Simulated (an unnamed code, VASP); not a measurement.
# Cross-check of PdPt (Pd-Pt stack, (111) layers) between VASP and the unnamed code

Aim: how closely do two programs agree when they are given the same cell, functional and k mesh? Of the first pair: The structure shown is the start of the unnamed-code relaxation below; VASP solves that cell, so the two are compared at the walk's first step.

Method: plane waves, with VASP 6.6.1 beside it; PBEsol, in the unnamed code.

## 1. Starting point

The cell holds 2 atoms: 1 Pd and 1 Pt. Cell: a = 2.772 Å, b = 2.772 Å, c = 28.326 Å, α = 90.0°, β = 90.0°, γ = 120.0°. It derives from PdPt. Vacuum lies along c. The height across the vacuum is the one that the program set for its solve, not the one typed.

## 2. The unnamed code: relaxation, PBEsol

The unnamed code runs on its default PAW (the set named soft_2) files.

The two programs are compared at the cell with which this relaxation starts, whose forces are those of its first step.

input.yaml

```yaml
crystal:
  lattice:
    - [2.77186, 0.0, 0.0]
    - [-1.38593, 2.4005, 0.0]
    - [0.0, 0.0, 13.26321]
  atoms:
    - { symbol: Pd, position: [0.0, 0.0, 0.41468082] }
    - { symbol: Pt, position: [0.33333333, 0.66666667, 0.58531918] }
  periodic: [true, true, false]
kpoints:
  mp_grid: { grid: [12, 12, 1] }
hamiltonian:
  xc: pbesol
scf:
  occupations: { method: gaussian, width: 0.1 }
output:
  forces: true
  stress: true
  eigenvalues: true
  write_density: true
  write_potential: true
  elf: true
  volumetric_format: npy
relax:
  adjacent_minimum: "off"
  f_tol: 0.005
  max_steps: 80
  cell: { stress_2d_tol: 0.02 }
```

Started as:

```
dft run input.yaml --threads 4 --pin off --max-ram 16384MiB --backend cpu --events-out ev --progress --plain --runs-dir out
```

Some long numbers in the logs are rounded to 6 decimals here.

The log of the run:

```text
Warning: crystal.periodic: the lattice vector that does not repeat stood 0.000° off the slab's normal, 13.263 Å along it as the deck builds it. The run solves the slab on a vector along the normal, 28.326 Å long, with every atom where it was (on the deck's vector they left 11.00 Å outside them, and the widest stretch free of ions among them is 2.26 Å). A fractional position that the run reports is one of the run's ce [...]
crystal.periodic: the lattice vector that does not repeat stood 0.000° off the slab's normal, 13.263 Å along it as the deck builds it. The run solves the slab on a vector along the normal, 28.326 Å long, with every atom where it was (on the deck's vector they left 11.00 Å outside them, and the widest stretch free of ions among them is 2.26 Å). A fractional position that the run reports is one of the run's cell, which [...]
Engine: dft, aarch64-unknown-linux-gnu
Pseudopotentials: kind: paw
Pseudopotential: Pd, paw, valence charge 18, recommended cutoff 420 eV (normal), Pd.paw
Pseudopotential: Pt, paw, valence charge 18, recommended cutoff 420 eV (normal), Pt.paw
Functional definition: PBEsol
  exchange = pbesol_x
  correlation = pbesol_c
Crystal: 2 atoms, lattice volume = 188.480 Å³
Basis set: ecut = 420 eV, 3695 PW (Γ), exchange–correlation on 40×40×384 points (8 copies of the dense FFT grid, shifted against one another)
Bands: 22, of which v1, the nominal top of the filled ones, is band 18 counted from 1 (17 counted from 0)
Symmetry: 6 space group operations
Space group: P3m1 (ITA 156), of the structure as read, at distance tolerance 5.7e-5 Å
k-points: 19 of 144 (time reversal used)
Non-local potential: Pd, projectors of the file, l = 0: 2, l = 1: 2, l = 2: 2, l = 3: 1
Non-local potential: Pt, projectors of the file, l = 0: 3, l = 1: 2, l = 2: 2, l = 3: 1
PAW form: soft (Blöchl's): semilocal exchange-correlation on the pseudo side does not see the compensation charge
PAW frozen core: Pd, regenerated for the run's functional, and the local potential with it (the file was generated under x = pbe(κ = 0.804, μ = 0.219515), c = pbe(β = 0.066725))
PAW frozen core: Pt, regenerated for the run's functional, and the local potential with it (the file was generated under x = pbe(κ = 0.804, μ = 0.219515), c = pbe(β = 0.066725))
PAW one-centre angular grid: Pd, 590 points (default); XC on 64 Gauss nodes
PAW one-centre angular grid: Pt, 590 points (default); XC on 64 Gauss nodes
Initial density: superposition of atomic densities (neutral atoms: chi_scale 0, normalization atom), corrected by the library's trained network
Initial wavefunctions: pseudopotential atomic-orbital guess
Functional: x = pbesol(κ = 0.804, μ = 0.123457), c = pbesol(β = 0.046)
SCF iter   1: F=—  HF=-19289.028501 eV  |F-HF|=—  |Δ(HF+E_count)|=         —  Δρ=4.72e-3  dr2=4.90e-2  ethr=1.77e-3  ⟨swp⟩=13.8  Hψ=3510  notcnv=0
[...]
SCF iter   7: F=—  HF=-19289.213996 eV  |F-HF|=—  |Δ(HF+E_count)|=   2.10e-8  Δρ=1.06e-6  dr2=3.78e-9  ethr=1.32e-10  ⟨swp⟩=2.8  Hψ=721  notcnv=0
SCF iter   8: F=—  HF=-19289.213996 eV  |F-HF|=—  |Δ(HF+E_count)|=   5.57e-9  Δρ=4.82e-7  dr2=1.61e-9  ethr=1.05e-11  ⟨swp⟩=3.2  Hψ=857  notcnv=0
SCF iter   9: F=—  HF=-19289.213996 eV  |F-HF|=—  |Δ(HF+E_count)|=  7.31e-10  Δρ=1.90e-7  dr2=2.37e-10  ethr=4.47e-12  ⟨swp⟩=2.4  Hψ=737  notcnv=0
SCF iter  10: F=—  HF=-19289.213996 eV  |F-HF|=—  |Δ(HF+E_count)|=  1.06e-10  Δρ=4.96e-8  dr2=9.80e-12  ethr=1.00e-12  ⟨swp⟩=2.7  Hψ=740  notcnv=0
SCF iter  11: F=-19289.213996 eV  HF=-19289.213996 eV  |F-HF|=1.38e-10  |Δ(HF+E_count)|=  2.18e-11  Δρ=1.83e-8  dr2=4.55e-13  ethr=1.00e-12  ⟨swp⟩=11.9  Hψ=3419  notcnv=0
SCF 6 converged in 11 iterations: F = -19289.213996 eV  dr2 = 4.55e-13
relax step   6: F+E_penalty+E_count = -19289.21399616 eV  Δ(F+E_penalty+E_count) = +1.291e-3 eV  max|allowed force component| = 1.110e-4 eV/Å  Δτ_max = 0.0000 Å  P = +0.021 N/m  Ω = 172.900 Å³  fix = [c, alpha, beta]  reactions: c +0.000 N/m  stress off target by 2.07e-2 N/m on what of the cell is left free  SCF on the basis re-selected at this cell (its energy is not comparable with the rows above)  (11 SCF iters)
[...]
relax step   7: F+E_penalty+E_count = -19289.21399506 eV  Δ(F+E_penalty+E_count) = +1.100e-6 eV  max|allowed force component| = 3.397e-5 eV/Å  Δτ_max = 0.0000 Å  P = +0.000 N/m  Ω = 172.922 Å³  energy of the carried Pulay correction = -1.607e-6 eV  fix = [c, alpha, beta]  reactions: c +0.000 N/m  (5 SCF iters, dr2 threshold 7.12e-10 eV, accepted)
[...]
relax step   8: F+E_penalty+E_count = -19289.21399506 eV  Δ(F+E_penalty+E_count) = -4.038e-10 eV  max|allowed force component| = 3.156e-5 eV/Å  Δτ_max = 0.0000 Å  P = +0.000 N/m  Ω = 172.922 Å³  fix = [c, alpha, beta]  reactions: c +0.000 N/m  stress off target by 3.23e-4 N/m on what of the cell is left free  SCF on the basis re-selected at this cell (its energy is not comparable with the rows above)  (10 SCF iters)
basis re-selected at this cell: Δ(F+E_penalty+E_count) = -4.038e-10 eV, ΔP = +0.000 N/m vs the last step (what re-selecting the basis moved, of the pressure what is left beyond the Pulay correction that the steps carried, after the strain that the cell walked since its last selection, with what the two solves' SCF thresholds leave and, on support functions, any second-order correction that the steps lacked; it is no  [...]
SCF converged after 10 iterations
Free energy (F): -19289.213995 eV
Harris-Foulkes:  -19289.213995 eV  (|F-HF|=1.06e-10)
Internal energy: -19289.187911 eV  (E = F + TS)
E sigma→0 (E₀):  -19289.200953 eV
Entropy (-TS):   -0.026084 eV (-13.042 meV/atom)
Fermi energy:    -5.506581 eV
--- Per-component energies (eV) ---
  E_band       = -1229.717382
  E_kinetic    = 1151.837118
  E_local      = -112078.852655  (includes V_loc(G=0)·N_el)
  E_nonlocal   = 423.188208
  E_hartree    = 55203.957766
  E_xc         = -426.742659
  E_vxc        = -511.812107  (∫ρ·V_xc dr)
  E_paw        = -13001.923646  (= ΣΔE_a)
  E_vpaw       = -621.993915  (= ΣTr[D̂ρ^β])
  E_aug_tail   = 0.000385  (compensation charges beyond the density's cutoff)
  E_ewald      = 49438.758066
  E_core_change = 0.589505  (= ΣΔE_core)
  E_smearing   = -0.026084  (= −TS)
  E_closure    = 0.000000  (closes the sum)
  Σ components = -19289.213995   (vs F -19289.213995, Δ=0.00e0)
--- Forces (eV/Å), atoms counted from 1 ---
  atom   1  Pd     0.00000000     0.00000000     0.00003203
  atom   2  Pt     0.00000000    -0.00000000    -0.00003109
  max |Σ_I F_I| component: 9.47e-7 eV/Å
--- 2D stress c σ (N/m, compression-positive) ---
        0.000323      -0.000000       0.000000
        0.000000       0.000323      -0.000000
        0.000000      -0.000000       0.000000
  P = ½ c Tr σ = 0.0003 N/m
--- Band table (eV; the first three rows and the last of 19) ---
  k-point 0: bands = [... 14 lower, -8.2379, -6.7981, -6.3399, -6.3399, -5.4865, -5.4865, -4.6066, -0.3492]
  k-point 1: bands = [... 14 lower, -8.0737, -7.1712, -6.4131, -6.3617, -5.8510, -5.4988, -3.6790, -0.1543]
  k-point 2: bands = [... 14 lower, -7.7449, -7.6146, -6.9882, -6.5778, -5.5420, -5.3587, -2.3311, 0.4228]
  k-point 18: bands = [... 14 lower, -8.1956, -6.9848, -6.0824, -5.8730, 0.7528, 2.2725, 2.4238, 3.2659]
--- Relaxed structure (6 steps of the walk, 6 accepted, 2 SCFs on fresh bases) ---
  F+E_penalty+E_count = -19289.21399506 eV   max|allowed force component| = 3.156e-5 eV/Å   (the final SCF, on the basis selected at the relaxed cell)
  cell:  # Å, volume = 172.9223 Å³
    - [2.654999, 0, 0]
    - [-1.327499, 2.299296, 0]
    - [0, 0, 28.326425]
  atoms:
    - { symbol: Pd, position: [-1.8503717008154225e-17, -9.251858607474689e-18, 0.193094] }
    - { symbol: Pt, position: [0.333333, 0.666667, 0.275133] }
```

Elapsed: 22 s, on 4 threads of Arm Neoverse V1, shared host; peak memory 0.5 GiB.

## 3. VASP: single point, PBEsol, start cell, pair 1

The same cell, functional, mesh and smearing now go to VASP, with its own data sets.

Lines of VASP's logs that name or quote its potential files are left out.

INCAR

```
SYSTEM = PdPt
PREC = Accurate
ENCUT = 400
EDIFF = 1E-06
NELM = 120
ISMEAR = 0
SIGMA = 0.1
LREAL = .FALSE.
ALGO = Normal
GGA = PS
NBANDS = 16
LASPH = .TRUE.
LORBIT = 11
LWAVE = .FALSE.
LCHARG = .FALSE.
ISIF = 2
LDIPOL = .TRUE.
IDIPOL = 3
DIPOL = 0.5 0.5 0.234
LVHAR = .TRUE.
GGA_COMPAT = .FALSE.
NELMDL = -8
KPAR = 2
```

POSCAR

```
PdPt
1.0
    2.7718590000      0.0000000000      0.0000000000
   -1.3859300000      2.4005010000      0.0000000000
    0.0000000000      0.0000000000     28.3264250000
Pd Pt
1 1
Direct
    0.0000000000      0.0000000000      0.1941649537
    0.3333333333      0.6666666667      0.2740625052
```

KPOINTS

```
Automatic mesh
0
Gamma
12 12 1
0 0 0
```

Potentials, in the order of the species: Pd and Pt (PBE family, release 64).

Started as:

```
mpirun -np 2 vasp_std
```

The log of the run:

```text
[banner, memory and clock lines left out]
running    2 mpi-ranks, on    1 nodes
 distrk:  each k-point on    1 cores,    2 groups
 distr:  one band on    1 cores,    1 groups

 POSCAR found type information on POSCAR PdPt
 POSCAR found :  2 types and       2 ions
|                                                                             |
|               ----> ADVICE to this user running VASP <----                  |
|                                                                             |
|     You enforced a specific xc type in the INCAR file but a different       |
|     [... a line on the potential file left out ...]
|     I HOPE YOU KNOW WHAT YOU ARE DOING!                                     |
|                                                                             |

 LDA part: xc-table for (Slater+PW92), standard interpolation
 POSCAR, INCAR and KPOINTS ok, starting setup
 FFT: planning ... GRIDC
 FFT: planning ... GRID_SOFT
 FFT: planning ... GRID
 WAVECAR not read
 entering main loop
       N       E                     dE             d eps       ncg     rms          rms(c)
DAV:   1     0.114527311706E+03    0.11453E+03   -0.63361E+03   616   0.760E+02
DAV:   2    -0.780138961704E+01   -0.12233E+03   -0.11563E+03   920   0.166E+02
DAV:   3    -0.122826060569E+02   -0.44812E+01   -0.44226E+01   704   0.407E+01
DAV:   4    -0.123302136125E+02   -0.47608E-01   -0.47581E-01   896   0.442E+00
DAV:   5    -0.123310127086E+02   -0.79910E-03   -0.79908E-03   808   0.488E-01
DAV:   6    -0.123310435445E+02   -0.30836E-04   -0.30836E-04   976   0.782E-02
DAV:   7    -0.123310441045E+02   -0.56001E-06   -0.56017E-06   728   0.713E-03
DAV:   8    -0.123310441472E+02   -0.42693E-07   -0.42606E-07   624   0.168E-03    0.113E+01
DAV:   9    -0.141455617324E+02   -0.18145E+01   -0.27773E+01   728   0.387E+01    0.158E+01
DAV:  10    -0.115222104880E+02    0.26234E+01   -0.65792E+00   760   0.226E+01    0.459E+00
DAV:  11    -0.114996163857E+02    0.22594E-01   -0.30575E-01   744   0.385E+00    0.187E+00
DAV:  12    -0.114953367761E+02    0.42796E-02   -0.15140E-01   752   0.351E+00    0.919E-01
DAV:  13    -0.114861038540E+02    0.92329E-02   -0.22341E-02   792   0.144E+00    0.272E-01
DAV:  14    -0.114856276665E+02    0.47619E-03   -0.68975E-03   776   0.721E-01    0.156E-01
[...]
DAV:  20    -0.114855754120E+02   -0.48331E-04   -0.58309E-06   784   0.145E-02    0.204E-03
DAV:  21    -0.114856148109E+02   -0.39399E-04   -0.20184E-06   704   0.555E-03    0.124E-03
DAV:  22    -0.114856310638E+02   -0.16253E-04   -0.19009E-06   632   0.392E-03    0.109E-03
DAV:  23    -0.114856446121E+02   -0.13548E-04   -0.56251E-07   544   0.205E-03    0.521E-04
DAV:  24    -0.114856509655E+02   -0.63534E-05   -0.29356E-07   664   0.151E-03    0.377E-04
DAV:  25    -0.114856530218E+02   -0.20563E-05   -0.49754E-08   696   0.665E-04    0.210E-04
DAV:  26    -0.114856543582E+02   -0.13363E-05   -0.40657E-08   648   0.553E-04    0.146E-04
DAV:  27    -0.114856546249E+02   -0.26674E-06   -0.38995E-09   688   0.225E-04
   1 F= -.11485655E+02 E0= -.11470453E+02  d E =-.304032E-01
```

OUTCAR, selected parts (step 3):

```text
ion  position               nearest neighbor table
   1  0.000  0.000  0.194-   2 2.77   2 2.77   2 2.77
   2  0.333  0.667  0.274-   1 2.77   1 2.77   1 2.77

  LATTYP: Found a hexagonal cell.
 ALAT       =     2.7718590000
 C/A-ratio  =    10.2192878498

 Subroutine GETGRP returns: Found  6 space group operations
 (whereof  6 operations were pure point group operations)

The static configuration has the point symmetry C_3v.

 Found     19 irreducible k-points:

   k-points           NKPTS =     19   k-points in BZ     NKDIM =     19   number of bands    NBANDS=     16

   dimension x,y,z NGX =    18 NGY =   18 NGZ =  192
   dimension x,y,z NGXF=    36 NGYF=   36 NGZF=  384

   ENCUT  =  400.0 eV  29.40 Ry    5.42 a.u.   4.52  4.52 46.19*2*pi/ulx,y,z

   NELECT =      20.0000    total number of electrons

 k-points in reciprocal lattice and weights: Automatic mesh
   0.00000000  0.00000000  0.00000000       0.007
   0.08333333  0.00000000  0.00000000       0.042
   0.16666667  0.00000000  0.00000000       0.042
   0.25000000  0.00000000  0.00000000       0.042
   0.33333333 -0.00000000  0.00000000       0.042
   0.41666667  0.00000000  0.00000000       0.042
   0.50000000  0.00000000  0.00000000       0.021
   0.08333333  0.08333333  0.00000000       0.042
   0.16666667  0.08333333  0.00000000       0.083
[...]
0.33333333  0.25000000  0.00000000       0.083
   0.33333333  0.33333333  0.00000000       0.014

 dipolmoment           0.000000      0.000000      0.020108 electrons x Angstroem

 average (electrostatic) potential at core
       1 -82.8712       2 -76.2944

 E-fermi :  -3.0661

 k-point     1 :       0.0000    0.0000    0.0000
  band No.  band energies     occupation
    ...
      8      -4.0250      2.00000
      9      -3.9649      2.00000
     10      -3.9649      2.00000
     11      -3.0780      1.13351
     12      -3.0780      1.13350
     13      -1.7116      0.00000
     14       2.1177      0.00000
     15       2.4939      0.00000
     16       2.7776      0.00000

 k-point     2 :       0.0833    0.0000    0.0000
  band No.  band energies     occupation
    ...
      8      -4.5015      2.00000
      9      -4.0228      2.00000
     10      -3.7125      2.00000
     11      -3.3302      1.99981
     12      -3.0755      1.10532
     13      -0.9975      0.00000
     14       2.2985      0.00000
     15       2.6705      0.00000
     16       2.9713      0.00000

 k-point     3 :       0.1667    0.0000    0.0000
  band No.  band energies     occupation
    ...
      7      -4.9798      2.00000
      8      -4.9722      2.00000
      9      -4.1910      2.00000
     10      -4.1266      2.00000
     11      -3.0808      1.16455
     12      -2.7978      0.00015
     13       0.2264      0.00000
     14       2.8365      0.00000
     15       3.1993      0.00000
     16       3.5482      0.00000

  Total       -4.2556953     -4.2556977     -0.4079540      0.0000009      0.0000000      0.0000000
  in kB      -36.1756474    -36.1756682     -3.4678238      0.0000075      0.0000000      0.0000000
  external PRESSURE =     -25.2730465 kB  Pullay stress =       0.0000000 kB

  energy-cutoff  :      400.00
  volume of cell :      188.48
      direct lattice vectors                 reciprocal lattice vectors
     2.771859000  0.000000000  0.000000000     0.360768712  0.208289928  0.000000000
    -1.385930000  2.400501000  0.000000000     0.000000000  0.416579706  0.000000000
     0.000000000  0.000000000 28.326425000     0.000000000  0.000000000  0.035302725

 POSITION                                       TOTAL-FORCE (eV/Angst)
 -----------------------------------------------------------------------------------
      0.00000      0.00000      5.50000        -0.000000      0.000000      0.153492
     -0.00000      1.60033      7.76321         0.000000      0.000000     -0.153492
 -----------------------------------------------------------------------------------
    total drift:                                0.000000      0.000000     -0.000371

  FREE ENERGIE OF THE ION-ELECTRON SYSTEM (eV)
  ---------------------------------------------------
  free  energy   TOTEN  =       -11.4856546249 eV

  energy  without entropy=      -11.4552514501  energy(sigma->0) =      -11.47045304

 vacuum level on the upper side and lower side of the slab         2.767         2.220

 total charge
# of ion       s       p       d       tot
------------------------------------------
    1        0.429   0.366   8.477   9.273
    2        0.633   0.442   7.990   9.065
--------------------------------------------------
tot          1.062   0.808  16.468  18.338

[... 3 further parts left out ...]
```

The run ends at a pressure of -2.53 GPa, with forces up to 0.15 eV/Å.

## 4. Differences

Known differences besides the potentials themselves: the unnamed code cuts the interaction across the vacuum, VASP repeats the sheet with a dipole correction (LDIPOL); the data sets hold 36 valence electrons in the unnamed code (on its default PAW (the set named soft_2) files) and 20 in VASP; the cutoff is 420 eV in the unnamed code and 400 eV in VASP; the unnamed code makes its cores anew for this functional, VASP keeps those of its PBE data sets. Total energies have different zeros and are not compared.

Forces (eV/Å; atoms numbered as in POSCAR):

```csv
atom,"unnamed code x, y, z","VASP x, y, z"
Pd1,"0.000, 0.000, 0.136","0.000, 0.000, 0.153"
Pt2,"0.000, 0.000, -0.136","0.000, 0.000, -0.153"
```

The forces differ by 10 meV/Å r.m.s., which is 11.5 % of the r.m.s. force of 0.089 eV/Å (both taken over all components). Where the cell holds vacuum, a pressure given here is an average over it and none of the material.

## 5. The unnamed code: relaxation, PBEsol

This run makes the geometry at which the two programs are then compared.

The structure compared here is the end of the unnamed-code relaxation.

This is the run of step 2 again, met here at its other cell.

## 6. VASP: single point, PBEsol, relaxed cell, pair 2

The same cell, functional, mesh and smearing now go to VASP, with its own data sets.

INCAR is that of step 3.

POSCAR

```
PdPt
1.0
    2.6549986059      0.0000000000      0.0000000000
   -1.3274993029      2.2992962397      0.0000000000
    0.0000000000      0.0000000000     28.3264248055
Pd Pt
1 1
Direct
    0.0000000000      0.0000000000      0.1930941943
    0.3333333333      0.6666666667      0.2751332679
```

KPOINTS is that of step 3.

Started as:

```
mpirun -np 2 vasp_std
```

The log of the run:

```text
[banner, memory and clock lines left out]
running    2 mpi-ranks, on    1 nodes
[...]
[... a notice as in an earlier step ...]

 LDA part: xc-table for (Slater+PW92), standard interpolation
 POSCAR, INCAR and KPOINTS ok, starting setup
[...]
entering main loop
       N       E                     dE             d eps       ncg     rms          rms(c)
DAV:   1     0.117074702267E+03    0.11707E+03   -0.65760E+03   616   0.773E+02
DAV:   2    -0.839487734494E+01   -0.12547E+03   -0.11808E+03   848   0.178E+02
DAV:   3    -0.124982450412E+02   -0.41034E+01   -0.40654E+01   696   0.404E+01
DAV:   4    -0.125535241884E+02   -0.55279E-01   -0.54942E-01   880   0.468E+00
[...]
DAV:  26    -0.116792045925E+02   -0.27955E-05   -0.10968E-07   672   0.103E-03    0.796E-04
DAV:  27    -0.116792057330E+02   -0.11405E-05   -0.35188E-08   680   0.925E-04    0.522E-04
DAV:  28    -0.116792060312E+02   -0.29825E-06   -0.37300E-09   680   0.389E-04
   1 F= -.11679206E+02 E0= -.11666358E+02  d E =-.256965E-01
```

From OUTCAR (step 6):

```text
  Total       -0.1269901     -0.1269901     -0.0931449     -0.0000000     -0.0000000     -0.0000000
  in kB       -1.1766018     -1.1766018     -0.8630159     -0.0000000     -0.0000000     -0.0000000
  external PRESSURE =      -1.0720732 kB  Pullay stress =       0.0000000 kB

 POSITION                                       TOTAL-FORCE (eV/Angst)
 -----------------------------------------------------------------------------------
      0.00000      0.00000      5.46967        -0.000000      0.000000      0.013640
     -0.00000      1.53286      7.79354         0.000000      0.000000     -0.013640
 -----------------------------------------------------------------------------------
    total drift:                               -0.000000     -0.000000     -0.000529

  FREE ENERGIE OF THE ION-ELECTRON SYSTEM (eV)
  ---------------------------------------------------
  free  energy   TOTEN  =       -11.6792060312 eV

  energy  without entropy=      -11.6535095723  energy(sigma->0) =      -11.66635780

[... 1 part as in an earlier step ...]

[... 2 further parts left out ...]
[key lines of the parts left out:]
E-fermi :  -2.7829
```

The run ends at a pressure of -0.11 GPa, with forces up to 0.014 eV/Å.

(Part 1 of 2 ends here.)

[Lines on the potential files, build, host, timing and source positions are cut from VASP's logs without a mark.]

[Logs are printed without paths, hosts, clocks, repeated set-up lines and the standing remarks that a program may print on its own settings, such as how far it seeks lower states.]

[Hosts, paths, dates, database ids (printed as entryN), source tags and the programs' standing remarks are cut or masked in the printed files.]
